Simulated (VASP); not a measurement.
# MgO (Fm-3m) in VASP: notebook

The runs below take MgO through relaxation of cell and atoms, single point, with r2SCAN, LDA.

All numbers are computed with VASP 6.6.1; they aren't measurements. Logs are shortened: lines on timing, memory, paths and dates and some standing lists are left out, and cuts for length are marked.

## (1) The cell of the first run

Symmetry: Fm-3m, No. 225, cubic system. Conventional cell: a = 4.253 Å, b = 4.253 Å, c = 4.253 Å, α = 90.00°, β = 90.00°, γ = 90.00°. Mg (site symmetry m-3m) has 6 O at 2.13 Å within 2.8 Å. Within 2.8 Å of O (site symmetry m-3m) lie 6 Mg at 2.13 Å.

## (2) Relaxation of cell and atoms, r2SCAN

The input, POSCAR:

```
MgO
1.0
    0.0000000000      2.1267050319      2.1267050319
    2.1267050319      0.0000000000      2.1267050319
    2.1267050319      2.1267050319      0.0000000000
Mg O
1 1
Direct
    0.0000000000      0.0000000000      0.0000000000
    0.5000000000      0.5000000000      0.5000000000
```

The input, INCAR.step1:

```
SYSTEM = MgO
PREC     = Accurate       ! precision mode
ENCUT    = 600            ! plane-wave cutoff, eV
ISMEAR   = -1             ! smearing method
SIGMA    = 0.02           ! smearing width, eV
LREAL    = .FALSE.        ! projectors in reciprocal space
LASPH    = .TRUE.         ! aspherical terms in the spheres
NELM     = 100            ! most SCF steps
GGA      = PE             ! functional
ALGO     = Normal         ! electronic algorithm
EDIFF    = 1E-4           ! SCF threshold, eV
LWAVE    = .TRUE.         ! write WAVECAR
LCHARG   = .FALSE.        ! write CHGCAR
```

The input, INCAR.step2:

```
SYSTEM = MgO
PREC     = Accurate       ! precision mode
ENCUT    = 600            ! plane-wave cutoff, eV
EDIFF    = 1E-6           ! SCF threshold, eV
ISMEAR   = -1             ! smearing method
SIGMA    = 0.02           ! smearing width, eV
LREAL    = .FALSE.        ! projectors in reciprocal space
LASPH    = .TRUE.         ! aspherical terms in the spheres
NELM     = 100            ! most SCF steps
ALGO     = Normal         ! electronic algorithm
ISIF     = 3              ! what is computed and relaxed
LWAVE    = .FALSE.        ! write WAVECAR
LCHARG   = .FALSE.        ! write CHGCAR
METAGGA  = R2SCAN         ! meta-GGA
LMIXTAU  = .TRUE.       
IBRION   = 2              ! ionic algorithm
NSW      = 80             ! ionic steps
EDIFFG   = -0.005         ! ionic threshold
ISTART   = 1
```

The input, KPOINTS:

```
Automatic mesh
0
G
  10 10 10
  0 0 0
```

Potentials or basis: VASP PAW PBE potentials, release 64 (Mg, O).

Run with:

```
> cat potpaw_PBE.64/Mg/POTCAR potpaw_PBE.64/O/POTCAR > POTCAR
> cp INCAR.step1 INCAR
> mpirun -np 1 vasp_std > vasp.out
> cp INCAR.step2 INCAR
> mpirun -np 1 vasp_std > vasp.out
```

OUTCAR:

```text
SYSTEM = MgO
   PREC = Accurate
   ENCUT = 600
   EDIFF = 1E-6
   ISMEAR = -1
   LREAL = .FALSE.
   LASPH = .TRUE.
   NELM = 100
   ISIF = 3
   METAGGA = R2SCAN
   IBRION = 2
   NSW = 80
   EDIFFG = -0.005
   ISTART = 1

 ion  position               nearest neighbor table
   1  0.000  0.000  0.000-   2 2.13   2 2.13   2 2.13   2 2.13   2 2.13   2 2.13
   2  0.500  0.500  0.500-   1 2.13   1 2.13   1 2.13   1 2.13   1 2.13   1 2.13

  LATTYP: Found a face centered cubic cell.
 ALAT       =     4.2534100638

  Lattice vectors:

 A1 = (   0.0000000000,   2.1267050319,   2.1267050319)
 A2 = (   2.1267050319,   0.0000000000,   2.1267050319)
 A3 = (   2.1267050319,   2.1267050319,   0.0000000000)

Analysis of symmetry for initial positions (statically):
=====================================================================
 Subroutine PRICEL returns:
 Original cell was already a primitive cell.

 Routine SETGRP: Setting up the symmetry group for a
 face centered cubic supercell.

 Subroutine GETGRP returns: Found 48 space group operations
 (whereof 48 operations were pure point group operations)
 out of a pool of 48 trial point group operations.

The static configuration has the point symmetry O_h .

Analysis of symmetry for dynamics (positions and initial velocities):
=====================================================================
 Subroutine PRICEL returns:
 Original cell was already a primitive cell.

 Routine SETGRP: Setting up the symmetry group for a
 face centered cubic supercell.

 Subroutine GETGRP returns: Found 48 space group operations
 (whereof 48 operations were pure point group operations)
 out of a pool of 48 trial point group operations.

The dynamic configuration has the point symmetry O_h .

 Subroutine INISYM returns: Found 48 space group operations
 (whereof 48 operations are pure point group operations),
 and found     1 'primitive' translations

----------------------------------------------------------------------------------------

                                     Primitive cell

  volume of cell :      19.2376

  direct lattice vectors                    reciprocal lattice vectors
     0.000000000  2.126705032  2.126705032    -0.235105477  0.235105477  0.235105477
     2.126705032  0.000000000  2.126705032     0.235105477 -0.235105477  0.235105477
     2.126705032  2.126705032  0.000000000     0.235105477  0.235105477 -0.235105477

  length of vectors
     3.007615099  3.007615099  3.007615099     0.407214631  0.407214631  0.407214631

  position of ions in fractional coordinates (direct lattice)
     0.000000000  0.000000000  0.000000000
     0.500000000  0.500000000  0.500000000

  ion indices of the primitive-cell ions
   primitive index   ion index
                 1           1
                 2           2

----------------------------------------------------------------------------------------

 KPOINTS: Automatic mesh

Automatic generation of k-mesh.
 Grid dimensions read from file:
 generate k-points for:   10   10   10

 Generating k-lattice:

  Cartesian coordinates                     Fractional coordinates (reciprocal lattice)
    -0.023510548  0.023510548  0.023510548     0.100000000  0.000000000  0.000000000
     0.023510548 -0.023510548  0.023510548     0.000000000  0.100000000  0.000000000
     0.023510548  0.023510548 -0.023510548     0.000000000  0.000000000  0.100000000

  Length of vectors
     0.040721463  0.040721463  0.040721463

  Shift w.r.t. Gamma in fractional coordinates (k-lattice)
     0.000000000  0.000000000  0.000000000

 Subroutine IBZKPT returns following result:
 ===========================================

 Found     47 irreducible k-points:

 Following reciprocal coordinates:
            Coordinates               Weight
  0.000000  0.000000  0.000000      1.000000
  0.100000  0.000000  0.000000      8.000000
  0.200000  0.000000  0.000000      8.000000
  0.300000  0.000000  0.000000      8.000000
  0.400000  0.000000  0.000000      8.000000
  0.500000  0.000000  0.000000      4.000000
[... 16 lines left out ...]
  0.300000  0.300000  0.000000      6.000000
  0.400000  0.300000  0.000000     24.000000
 [... further k-points ...]
   k-points           NKPTS =     47   k-points in BZ     NKDIM =     47   number of bands    NBANDS=      8
   number of dos      NEDOS =    301   number of ions     NIONS =      2
   total plane-waves  NPLWV =  13824
   dimension x,y,z NGX =    24 NGY =   24 NGZ =   24
   dimension x,y,z NGXF=    48 NGYF=   48 NGZF=   48
   ions per type =               1   1
   NGX,Y,Z   is equivalent  to a cutoff of  13.27, 13.27, 13.27 a.u.
   NGXF,Y,Z  is equivalent  to a cutoff of  26.53, 26.53, 26.53 a.u.
 SYSTEM =  MgO
   PREC   = accura    normal or accurate (medium, high low for compatibility)
   ISTART =      1    job   : 0-new  1-cont  2-samecut
   ICHARG =      0    charge: 1-file 2-atom 10-const
   ISPIN  =      1    spin polarized calculation?
   LNONCOLLINEAR =      F non collinear calculations
   LSORBIT =      F    spin-orbit coupling
   LASPH  =      T    aspherical Exc in radial PAW
   ENCUT  =  600.0 eV  44.10 Ry    6.64 a.u.   6.01  6.01  6.01*2*pi/ulx,y,z
   NELM   =    100;   NELMIN=  2; NELMDL=  0     # of ELM steps
   EDIFF  = 0.1E-05   stopping-criterion for ELM
   LREAL  =      F    real-space projection
   EDIFFG = -.5E-02   stopping-criterion for IOM
   NSW    =     80    number of steps for IOM
   IBRION =      2    ionic relax: 0-MD 1-quasi-New 2-CG
   NFREE  =      1    steps in history (QN), initial steepest desc. (CG)
   ISIF   =      3    stress and relaxation
   ISYM   =      2    0-nonsym 1-usesym 2-fastsym
   POTIM  = 0.5000    time-step for ionic-motion
   TEBEG  =    0.0;   TEEND  =   0.0 temperature during run
   PSTRESS=    0.0 pullay stress
   NELECT =       8.0000    total number of electrons
   NUPDOWN=      -1.0000    fix difference up-down
   EMIN   =  10.00;   EMAX   =-10.00  energy-range for DOS
   EFERMI =   0.00;   METHOD = LEGACY
   ISMEAR =    -1;   SIGMA  =   0.02  broadening in eV -4-tet -1-fermi 0-gaus
   EFERMI_NEDOS =   21; number of points for ismear=-14 and -15
   IALGO  =     38    algorithm
   IMIX   =      4    mixing-type and parameters
     AMIX     =   0.40;   BMIX     =  1.00
     AMIX_MAG =   1.60;   BMIX_MAG =  1.00
  volume/ion in A,a.u.               =       9.62        64.91
  Fermi-wavevector in a.u.,A,eV,Ry     =   1.221952  2.309155 20.315775  1.493167
  Thomas-Fermi vector in A             =   2.357116
   LORBIT       =      0    0 simple, 1 ext, 2 COOP (PROOUT), +10 PAW based schemes
   METAGGA = R2SCAN    functional components
   LHFCALC =     F    Hartree Fock is set to
   AEXX    =    0.0000 exact exchange contribution
   IVDW    =     0    specifies the selected vdW correction
   LEPSILON=     F    determine dielectric tensor
   LRPA    =     F    only Hartree local field effects (RPA)
 conjugate gradient relaxation of ions
 non-spin polarized calculation
  energy-cutoff  :      600.00
  volume of cell :       19.24
 maximum number of plane-waves:       656
   NGX = 13   NGY = 13   NGZ = 13

--------------------------------------- Ionic step        1  -------------------------------------------

 number of electron       8.0000004 magnetization

 Free energy of the ion-electron system (eV)
  ---------------------------------------------------
  ext. energy  EPLUGINS =         0.00000000
  ---------------------------------------------------
  free energy    TOTEN  =       -16.14956122 eV

  energy without entropy =      -16.14956122  energy(sigma->0) =      -16.14956122

------------------------ aborting loop because EDIFF is reached ----------------------------------------

  FORCE on cell =-STRESS in cart. coord.  units (eV):
  Direction    XX          YY          ZZ          XY          YZ          ZX
  --------------------------------------------------------------------------------------
  -------------------------------------------------------------------------------------
  Total       -0.8081189     -0.8081189     -0.8081189      0.0000000     -0.0000000      0.0000000
  in kB      -67.3029427    -67.3029427    -67.3029427      0.0000000     -0.0000000      0.0000000
  external PRESSURE =     -67.3029427 kB  Pullay stress =       0.0000000 kB
[... 57 lines left out ...]
  energy  without entropy=      -16.1647716011  energy(sigma->0) =      -16.16477160

--------------------------------------- Ionic step        3  -------------------------------------------

 number of electron       8.0000004 magnetization

 Free energy of the ion-electron system (eV)
  ---------------------------------------------------
  ext. energy  EPLUGINS =         0.00000000
  ---------------------------------------------------
  free energy    TOTEN  =       -16.16729744 eV

  energy without entropy =      -16.16729744  energy(sigma->0) =      -16.16729744

 E-fermi :   3.3290     XC(G=0): -11.6646

 val. band max:        2.8758432251   @ k =   0.0000   0.0000   0.0000
 cond. band min:       8.6253219479   @ k =   0.0000   0.0000   0.0000
 fundamental gap:      5.7494787228
 Fermi energy:         3.3289823422

 k-point     1 :       0.0000    0.0000    0.0000
  band No.  band energies     occupation
      1     -15.3946      2.00000
      2       2.8758      2.00000
      3       2.8758      2.00000
      4       2.8758      2.00000
      5       8.6253      0.00000
      6      19.7958      0.00000
      7      19.7958      0.00000
      8      19.7958      0.00000
[... 243 lines left out ...]
 k-point    24 :       0.4000    0.3000    0.0000
  band No.  band energies     occupation
      1     -14.1589      2.00000
      2      -0.7472      2.00000
      3       1.5373      2.00000
      4       1.7546      2.00000
      5      13.5876      0.00000
      6      14.0841      0.00000
      7      17.8049      0.00000
      8      22.5383      0.00000

 [... further k-points ...]

------------------------ aborting loop because EDIFF is reached ----------------------------------------

  FORCE on cell =-STRESS in cart. coord.  units (eV):
  Direction    XX          YY          ZZ          XY          YZ          ZX
  --------------------------------------------------------------------------------------
  -------------------------------------------------------------------------------------
  Total        0.0018827      0.0018827      0.0018827     -0.0000000      0.0000000     -0.0000000
  in kB        0.1637154      0.1637154      0.1637154     -0.0000000      0.0000000     -0.0000000
  external PRESSURE =       0.1637154 kB  Pullay stress =       0.0000000 kB
[... 17 lines left out ...]
  FREE ENERGIE OF THE ION-ELECTRON SYSTEM (eV)
  ---------------------------------------------------
  free  energy   TOTEN  =       -16.1672974441 eV

  energy  without entropy=      -16.1672974441  energy(sigma->0) =      -16.16729744

 reached required accuracy - stopping structural energy minimisation
```

Wall time 96 s (1 thread of AMD EPYC 9R45 (Zen 5), shared host); peak memory 0.12 GiB.

Results:

```yaml
Free_energy: -16.1673 eV
Relaxed_volume: 9.21 Å³/atom
Relaxed_cell: a = 2.965 Å, b = 2.965 Å, c = 2.965 Å, α = 60.00°, β = 60.00°, γ = 60.00°
Space_group_after_relaxing_to_0.05_Å: Fm-3m (No. 225)
Energy_gained_by_relaxing: 8.9 meV/atom
Ionic_steps: 3
Pressure_after_relaxing: 0.0 GPa
Band_gap_on_the_k_mesh: 5.75 eV, direct
```

The path:
```
step  energy change (eV)  largest force (eV/Å)  pressure (GPa)  volume (Å³)
   1              0.0000                0.0000           -6.73        19.24
   2             -0.0152                0.0000            2.81        18.13
   3             -0.0177                0.0000            0.02        18.42
```

Final structure:
```
CELL_PARAMETERS angstrom
0.00000 2.09631 2.09631
2.09631 0.00000 2.09631
2.09631 2.09631 0.00000
ATOMIC_POSITIONS crystal
Mg 0.00000 0.00000 0.00000
O 0.50000 0.50000 0.50000
```

Levels at points of the mesh, in eV from the valence-band top:
| k point | band 1 | band 2 | band 3 | band 4 | band 5 | band 6 | band 7 | band 8 |
| --- | --- | --- | --- | --- | --- | --- | --- | --- |
| (0.00, 0.00, 0.00) | -18.27 | 0.00 | 0.00 | 0.00 | 5.75 | 16.92 | 16.92 | 16.92 |
| (0.50, 0.00, 0.00) | -16.99 | -4.67 | -0.69 | -0.69 | 8.90 | 13.97 | 17.57 | 17.57 |
| (0.50, 0.50, 0.00) | -16.73 | -4.16 | -1.39 | -1.39 | 10.06 | 11.22 | 14.45 | 20.59 |

Caveat: the PAW data sets were made with another functional, which shifts forces and pressure a little. r2SCAN opens gaps a little over a GGA but as a rule still falls short of measured ones.

## (3) Relaxation of cell and atoms, LDA

The input, INCAR:

```
PREC = Accurate
ENCUT = 600
EDIFF = 1E-7
ISMEAR = -1
SIGMA = 0.02
LREAL = F
LASPH = T
NELM = 120
ALGO = Normal
ISIF = 3
LWAVE = F
LCHARG = F
IBRION = 2
NSW = 80
EDIFFG = -0.005
GGA_COMPAT = F
NELMIN = 4
```

The input, KPOINTS:

```
Automatic mesh
0
Gamma
  10 10 10
```

POSCAR is that of step 2.

Potentials or basis: VASP PAW LDA potentials, release 64 (Mg_sv, O).

Run with:

```
> cat potpaw_LDA.64/Mg_sv/POTCAR potpaw_LDA.64/O/POTCAR > POTCAR
> mpirun -np 1 vasp_std > vasp.out
```

OUTCAR:

```text
PREC = Accurate
   ENCUT = 600
   EDIFF = 1E-7
   ISMEAR = -1
   LREAL = F
   LASPH = T
   NELM = 120
   ISIF = 3
   IBRION = 2
   NSW = 80
   EDIFFG = -0.005
   NELMIN = 4

 ion  position               nearest neighbor table
   1  0.000  0.000  0.000-   2 2.13   2 2.13   2 2.13   2 2.13   2 2.13   2 2.13
   2  0.500  0.500  0.500-   1 2.13   1 2.13   1 2.13   1 2.13   1 2.13   1 2.13

  LATTYP: Found a face centered cubic cell.
 ALAT       =     4.2534100638

  Lattice vectors:

 A1 = (   0.0000000000,   2.1267050319,   2.1267050319)
 A2 = (   2.1267050319,   0.0000000000,   2.1267050319)
 A3 = (   2.1267050319,   2.1267050319,   0.0000000000)

Analysis of symmetry for initial positions (statically):
=====================================================================
 Subroutine PRICEL returns:
 Original cell was already a primitive cell.

 Routine SETGRP: Setting up the symmetry group for a
 face centered cubic supercell.

 Subroutine GETGRP returns: Found 48 space group operations
 (whereof 48 operations were pure point group operations)
 out of a pool of 48 trial point group operations.

The static configuration has the point symmetry O_h .

Analysis of symmetry for dynamics (positions and initial velocities):
=====================================================================
 Subroutine PRICEL returns:
 Original cell was already a primitive cell.

[... 228 lines left out ...]

 Free energy of the ion-electron system (eV)
  ---------------------------------------------------
  ext. energy  EPLUGINS =         0.00000000
  ---------------------------------------------------
  free energy    TOTEN  =       -13.25343830 eV

  energy without entropy =      -13.25343830  energy(sigma->0) =      -13.25343830

 E-fermi :   3.4109     XC(G=0): -12.1245

 val. band max:        2.8564621287   @ k =   0.0000   0.0000   0.0000
 cond. band min:       7.9013855329   @ k =   0.0000   0.0000   0.0000
 fundamental gap:      5.0449234042
 Fermi energy:         3.4108613088

 k-point     1 :       0.0000    0.0000    0.0000
  band No.  band energies     occupation
      1     -68.3616      2.00000
      2     -35.8240      2.00000
      3     -35.8240      2.00000
      4     -35.8240      2.00000
      5     -14.3238      2.00000
      6       2.8565      2.00000
      7       2.8565      2.00000
      8       2.8565      2.00000
      9       7.9014      0.00000
     10      18.5808      0.00000
     11      18.5808      0.00000
     12      18.5808      0.00000
[... 331 lines left out ...]
 k-point    24 :       0.4000    0.3000    0.0000
  band No.  band energies     occupation
      1     -68.3492      2.00000
      2     -35.8984      2.00000
      3     -35.8537      2.00000
      4     -35.8504      2.00000
      5     -12.9350      2.00000
      6      -0.8769      2.00000
      7       1.4794      2.00000
      8       1.7127      2.00000
      9      12.5698      0.00000
     10      12.9981      0.00000
     11      16.5916      0.00000
     12      21.2029      0.00000

 [... further k-points ...]

------------------------ aborting loop because EDIFF is reached ----------------------------------------

  FORCE on cell =-STRESS in cart. coord.  units (eV):
  Direction    XX          YY          ZZ          XY          YZ          ZX
  --------------------------------------------------------------------------------------
  -------------------------------------------------------------------------------------
  Total        0.0037418      0.0037418      0.0037418     -0.0000000      0.0000000      0.0000000
  in kB        0.3328908      0.3328908      0.3328908     -0.0000000      0.0000000      0.0000000
  external PRESSURE =       0.3328908 kB  Pullay stress =       0.0000000 kB
[... 17 lines left out ...]
  FREE ENERGIE OF THE ION-ELECTRON SYSTEM (eV)
  ---------------------------------------------------
  free  energy   TOTEN  =       -13.2534382998 eV

  energy  without entropy=      -13.2534382998  energy(sigma->0) =      -13.25343830

 reached required accuracy - stopping structural energy minimisation
```

It used 37 s of CPU time on 1 thread of AMD EPYC 7R13 Processor (Zen 3), on a shared host.

What came out:

| Property | Result |
| --- | --- |
| Free energy | -13.2534 eV |
| Relaxed volume | 9.00 Å³/atom |
| Relaxed cell | a = 2.942 Å, b = 2.942 Å, c = 2.942 Å, α = 60.00°, β = 60.00°, γ = 60.00° |
| Space group after relaxing (to 0.05 Å) | Fm-3m (No. 225) |
| Energy gained by relaxing | 19.9 meV/atom |
| Ionic steps | 3 |
| Pressure after relaxing | 0.0 GPa |
| Band gap on the k mesh | 5.04 eV, direct |

Step by step:
| step | energy change (eV) | largest force (eV/Å) | pressure (GPa) | volume (Å³) |
| --- | --- | --- | --- | --- |
| 1 | 0.0000 | 0.0000 | -9.86 | 19.24 |
| 2 | -0.0356 | 0.0000 | 3.75 | 17.64 |
| 3 | -0.0399 | 0.0000 | 0.03 | 18.01 |

Final structure:
```
CELL_PARAMETERS angstrom
0.00000 2.08044 2.08044
2.08044 0.00000 2.08044
2.08044 2.08044 0.00000
ATOMIC_POSITIONS crystal
Mg 0.00000 0.00000 0.00000
O 0.50000 0.50000 0.50000
```

Levels at points of the mesh, in eV from the valence-band top:
```tsv
k point	band 5	band 6	band 7	band 8	band 9	band 10	band 11	band 12
(0.00, 0.00, 0.00)	-17.18	0.00	0.00	0.00	5.04	15.72	15.72	15.72
(0.50, 0.00, 0.00)	-15.70	-4.85	-0.71	-0.71	7.97	12.83	16.38	16.38
(0.50, 0.50, 0.00)	-15.46	-4.27	-1.42	-1.42	8.93	10.16	13.28	19.20
```

Caveat: the cutoff is under 1.25 times the usual one of these potentials, so pressure, stress and relaxed cells hold a basis-set (Pulay) error.

(Continued in part 2 of 2.)

Refining the calculation:

There is a fault in the input of one of the VASP runs behind these results (MgO, LDA, 10×10×10 mesh, Mg_sv). ENCUT = 600 eV leaves little margin over the default cutoff (ENMAX) of the Mg_sv potential. An incomplete basis shows most in the stress, where it acts as a false pressure (Pulay stress), and so also in a relaxed cell. The usual choice for stresses is about 1.3 times the largest ENMAX.

So the calculation was run again with this line in the INCAR, and nothing else changed:

```
ENCUT = 650
```

|  | first run | second run |
| --- | --- | --- |
| relaxed volume per atom (Å³) | 9.00 | 8.99 |
| relaxed length of the first cell vector (Å) | 2.942 | 2.941 |
| gap on the k mesh (eV) | 5.04 | 5.06 |

Here the values hardly move, which could only be known by checking.

Both runs used VASP 6.6.1, the later one in a build with local bug fixes that don't change this comparison. The second took 13 s on one core of an Intel Xeon 6975P-C, on a shared host.
